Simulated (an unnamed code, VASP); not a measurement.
# Cross-check of ZnH2O2 between VASP and the unnamed code, part 2 of 2

Aim: how closely do two programs agree when they are given the same cell, functional and k mesh? Of the first pair: The structure shown is the start of the unnamed-code relaxation below; VASP solves that cell, so the two are compared at the walk's first step.

VASP 6.6.1 and the unnamed code.

So far: The starting structure; the unnamed code: relaxation, PBE; VASP: single point, PBE, start cell, pair 1.

### Step 3. VASP: single point, PBE, start cell, pair 1 (continued)

Level of this step: PBE; plane waves and PAW (Zn, O, H) (VASP).

Numbers of over 12 decimals in the logs are rounded to 6 here.

From OUTCAR (step 3):

```text
ion  position               nearest neighbor table
   1  0.333  0.333  0.319-   3 1.99   2 1.99   3 1.99   2 1.99   3 1.99   2 1.99
   2  1.000  0.000  0.350-   4 0.91   1 1.99   1 1.99   1 1.99
   3  0.667  0.667  0.287-   5 0.91   1 1.99   1 1.99   1 1.99
   4  0.972  0.972  0.379-   2 0.91
   5  0.695  0.695  0.258-   3 0.91

  LATTYP: Found a hexagonal cell.
 ALAT       =     2.9873110638
 C/A-ratio  =    10.4937679172

 Subroutine GETGRP returns: Found  4 space group operations
 (whereof  2 operations were pure point group operations)

The static configuration has the point symmetry C_1h.
 The point group associated with its full space group is C_2h.

 Found     31 irreducible k-points:

   k-points           NKPTS =     31   k-points in BZ     NKDIM =     31   number of bands    NBANDS=     19

   dimension x,y,z NGX =    24 NGY =   24 NGZ =  240
   dimension x,y,z NGXF=    48 NGYF=   48 NGZF=  480

   ENCUT  =  520.0 eV  38.22 Ry    6.18 a.u.   5.55  5.55 58.29*2*pi/ulx,y,z

   NELECT =      26.0000    total number of electrons

 k-points in reciprocal lattice and weights: Automatic mesh
   0.00000000  0.00000000  0.00000000       0.010
   0.10000000  0.00000000  0.00000000       0.040
   0.10000000  0.10000000  0.00000000       0.020
   0.20000000  0.00000000  0.00000000       0.040
   0.20000000  0.20000000  0.00000000       0.020
   0.30000000 -0.00000000  0.00000000       0.040
   0.30000000  0.30000000  0.00000000       0.020
   0.40000000 -0.00000000  0.00000000       0.040
   0.40000000  0.40000000  0.00000000       0.020
[...]
-0.40000000  0.30000000  0.00000000       0.040
  -0.30000000  0.30000000  0.00000000       0.020

 dipolmoment           0.000000      0.000000     -0.000000 electrons x Angstroem

 average (electrostatic) potential at core
       1 -38.8157       2 -77.3769       3 -77.3769       4 -42.9382       5 -42.9381

 E-fermi :  -1.4069

 k-point     1 :       0.0000    0.0000    0.0000
  band No.  band energies     occupation
    ...
      9      -5.9870      2.00000
     10      -4.0533      2.00000
     11      -4.0500      2.00000
     12      -2.3812      2.00000
     13      -2.3301      2.00000
     14      -0.5535      0.00000
     15      -0.1297      0.00000
     16       0.7089      0.00000
     17       0.9327      0.00000
     18       1.1916      0.00000
    ...

 k-point     2 :       0.1000    0.0000    0.0000
  band No.  band energies     occupation
    ...
      9      -6.0386      2.00000
     10      -4.3641      2.00000
     11      -4.0883      2.00000
     12      -2.6946      2.00000
     13      -2.4116      2.00000
     14      -0.2431      0.00000
     15       0.1044      0.00000
     16       0.9362      0.00000
     17       1.1584      0.00000
     18       1.4341      0.00000
    ...

 k-point     3 :       0.1000    0.1000    0.0000
  band No.  band energies     occupation
    ...
      9      -6.0212      2.00000
     10      -4.4016      2.00000
     11      -4.0948      2.00000
     12      -2.6911      2.00000
     13      -2.3742      2.00000
     14      -0.2425      0.00000
     15       0.0997      0.00000
     16       0.9362      0.00000
     17       1.1581      0.00000
     18       1.4338      0.00000
    ...

  Total        7.3408465      7.1291416     11.1187411      0.1833421     -0.4202887     -0.7279461
  in kB       48.5459890     47.1459561     73.5297055      1.2124658     -2.7794246     -4.8140036
  external PRESSURE =      56.4072168 kB  Pullay stress =       0.0000000 kB

  energy-cutoff  :      520.00
  volume of cell :      242.27
      direct lattice vectors                 reciprocal lattice vectors
     2.987311000  0.000000000  0.000000000     0.334749211 -0.193267628  0.000000000
     1.493656000  2.587087000  0.000000000     0.000000000  0.386535126  0.000000000
     0.000000000  0.000000000 31.348149000     0.000000000  0.000000000  0.031899810

 POSITION                                       TOTAL-FORCE (eV/Angst)
 -----------------------------------------------------------------------------------
      1.49351      0.86228      9.98854         0.000000      0.000000      0.000000
      2.98731      0.00000     10.98036         0.457453      0.264110     -1.704135
      2.98701      1.72455      8.99673        -0.457453     -0.264110      1.704135
      4.35416      2.51387     11.87558        -0.432961     -0.249970      3.862677
      3.11382      1.79777      8.10150         0.432961      0.249970     -3.862677
 -----------------------------------------------------------------------------------
    total drift:                                0.000053     -0.000165      0.000034

  FREE ENERGIE OF THE ION-ELECTRON SYSTEM (eV)
  ---------------------------------------------------
  free  energy   TOTEN  =       -22.4704095642 eV

  energy  without entropy=      -22.4704095626  energy(sigma->0) =      -22.47040956

 vacuum level on the upper side and lower side of the slab         0.721         0.721

 total charge
# of ion       s       p       d       tot
------------------------------------------
    1        0.434   0.541  10.005  10.980
    2        1.565   3.662   0.000   5.227
    3        1.565   3.662   0.000   5.227
    4        0.707   0.182   0.000   0.889
    5        0.707   0.182   0.000   0.889
--------------------------------------------------
tot          4.979   8.229  10.005  23.213

[... 3 further parts left out ...]
```

The gap is read on the k-mesh alone, so it is an upper bound where the band edges lie off the mesh.

### Step 4. Differences

Known differences besides the potentials themselves: the unnamed code cuts the interaction across the vacuum, VASP repeats the sheet with a dipole correction (LDIPOL); the cutoff is 420 eV in the unnamed code and 520 eV in VASP. Total energies have different zeros and are not compared.

Forces (eV/Å; atoms numbered as in POSCAR):

```
atom        unnamed x, y, z           VASP x, y, z
 Zn1    0.000, 0.000, 0.000    0.000, 0.000, 0.000
  O2   0.414, 0.239, -1.509   0.457, 0.264, -1.704
  O3  -0.414, -0.239, 1.509  -0.457, -0.264, 1.704
  H4  -0.393, -0.227, 3.563  -0.433, -0.250, 3.863
  H5   0.393, 0.227, -3.563   0.433, 0.250, -3.863
```

The forces differ by 133 meV/Å r.m.s., which is 8.5 % of the r.m.s. force of 1.564 eV/Å (both taken over all components). Where the cell holds vacuum, a pressure given here is an average over it and none of the material.

### Step 5. The unnamed code: relaxation, PBE

This run makes the geometry at which the two programs are then compared.

The structure compared here is the end of the unnamed-code relaxation.

This is the run of step 2 again, met here at its other cell.

### Step 6. VASP: single point, PBE, relaxed cell, pair 2

The same cell, functional, mesh and smearing now go to VASP, with its own data sets.

INCAR reads:

```
SYSTEM = ZnH2O2
PREC = Accurate
ENCUT = 520
EDIFF = 1E-06
NELM = 120
ISMEAR = -1
SIGMA = 0.05
LREAL = .FALSE.
ALGO = Normal
GGA = PE
NBANDS = 19
LORBIT = 11
LWAVE = .FALSE.
LCHARG = .FALSE.
ISIF = 2
LDIPOL = .TRUE.
IDIPOL = 3
DIPOL = 0.5 0.5 0.319
LVHAR = .TRUE.
LASPH = .TRUE.
GGA_COMPAT = .FALSE.
EFERMI = MIDGAP
NELMDL = -8
KPAR = 2
```

POSCAR reads:

```
ZnH2O2
1.0
    3.2366345310      0.0002152719      0.0000000000
    1.6185036964      2.8029000906      0.0000000000
    0.0000000000      0.0000000000     31.3481485347
Zn O H
1 2 2
Direct
    0.3333000000      0.3333000000      0.3186325945
    0.0000248400      0.0000248400      0.3514865833
    0.6665751600      0.6665751600      0.2857786057
    0.9996658342      0.9996658342      0.3823412581
    0.6669341658      0.6669341658      0.2549239310
```

KPOINTS reads:

```
Automatic mesh
0
Gamma
10 10 1
0 0 0
```

PAW data sets: Zn, O and H (PBE family, release 64).

Launch:

```
$ mpirun -np 2 vasp_std
```

The log of the run:

```text
[... set-up lines as in an earlier step ...]
 entering main loop
       N       E                     dE             d eps       ncg     rms          rms(c)
DAV:   2     0.887364135176E+01   -0.20693E+03   -0.19703E+03  1626   0.248E+02
DAV:   3    -0.260982291562E+02   -0.34972E+02   -0.34671E+02  1415   0.118E+02
DAV:   4    -0.270671985453E+02   -0.96897E+00   -0.96725E+00  1614   0.230E+01
DAV:   5    -0.270764226948E+02   -0.92241E-02   -0.92203E-02  1472   0.215E+00
[...]
DAV:  26    -0.233342797877E+02   -0.16931E-05   -0.85861E-08  1116   0.210E-03    0.219E-04
DAV:  27    -0.233342808989E+02   -0.11112E-05   -0.20715E-08  1088   0.295E-03    0.220E-04
DAV:  28    -0.233342818043E+02   -0.90545E-06   -0.12882E-08  1018   0.170E-03
   1 F= -.23334282E+02 E0= -.23334282E+02  d E =-.405446E-10
```

Parts of OUTCAR (step 6):

```text
  Total        0.0287903      0.0270247      0.2128752      0.0015290      0.0003340      0.0005786
  in kB        0.1622035      0.1522563      1.1993311      0.0086145      0.0018815      0.0032601
  external PRESSURE =       0.5045970 kB  Pullay stress =       0.0000000 kB

 POSITION                                       TOTAL-FORCE (eV/Angst)
 -----------------------------------------------------------------------------------
      1.61822      0.93428      9.98854        -0.000000      0.000000      0.000000
      0.00012      0.00007     11.01845        -0.001791     -0.001034     -0.088080
      3.23631      1.86849      8.95863         0.001791      0.001034      0.088080
      4.85352      2.80218     11.98569         0.001056      0.000610      0.118185
      3.23806      1.86949      7.99139        -0.001056     -0.000610     -0.118185
 -----------------------------------------------------------------------------------
    total drift:                                0.000001      0.000000      0.000105

  FREE ENERGIE OF THE ION-ELECTRON SYSTEM (eV)
  ---------------------------------------------------
  free  energy   TOTEN  =       -23.3342818043 eV

  energy  without entropy=      -23.3342818043  energy(sigma->0) =      -23.33428180

[... 1 part as in an earlier step ...]

[... 2 further parts left out ...]
[key lines of the parts left out:]
E-fermi :  -2.2152
```

### Step 7. Differences

Both answers:

| quantity | unnamed code | VASP | difference |
| --- | --- | --- | --- |
| gap on the k mesh (eV) | 2.366 | 2.328 | +0.038 |

Forces (eV/Å; atoms numbered as in POSCAR):

```
atom         unnamed x, y, z            VASP x, y, z
 Zn1     0.000, 0.000, 0.000     0.000, 0.000, 0.000
  O2  -0.002, -0.001, -0.011  -0.002, -0.001, -0.088
  O3     0.002, 0.001, 0.011     0.002, 0.001, 0.088
  H4    0.001, 0.001, -0.007     0.001, 0.001, 0.118
  H5   -0.001, -0.001, 0.007  -0.001, -0.001, -0.118
```

The forces differ by 54 meV/Å r.m.s., where the r.m.s. force is 0.005 eV/Å in the unnamed code and 0.054 eV/Å in VASP: the atoms lie near their places of rest in the unnamed code, so a percentage would say little (all taken over all components). A gap on the mesh is an upper bound, since the band edges may lie between its points. Where the cell holds vacuum, a pressure given here is an average over it and none of the material.

### Step 8. What came out

* r.m.s. force difference (single point, PBE, start cell, pair 1): 8.5 % of the r.m.s. force
* r.m.s. force difference (single point, PBE, relaxed cell, pair 2): 54 meV/Å

The r.m.s. force difference is 54 meV/Å (single point, PBE, relaxed cell, pair 2), beyond the 12 meV/Å picked in this series as the mark of a large difference. What causes the difference of the single point, PBE, start cell, pair 1 pair stays open here. What causes the difference of the single point, PBE, relaxed cell, pair 2 pair stays open here. 1 further pair of this series is not shown here. How closely two codes agree says nothing of how well the functional describes the real material.

[Lines on the potential files, build, host, timing and source positions are cut from VASP's logs without a mark.]

[Logs are printed without paths, hosts, clocks, repeated set-up lines and the standing remarks that a program may print on its own settings, such as how far it seeks lower states.]

[Hosts, paths, dates, database ids (printed as entryN), source tags and the programs' standing remarks are cut or masked in the printed files.]

[VASP runs that did not converge can be left out without a line of their own.]
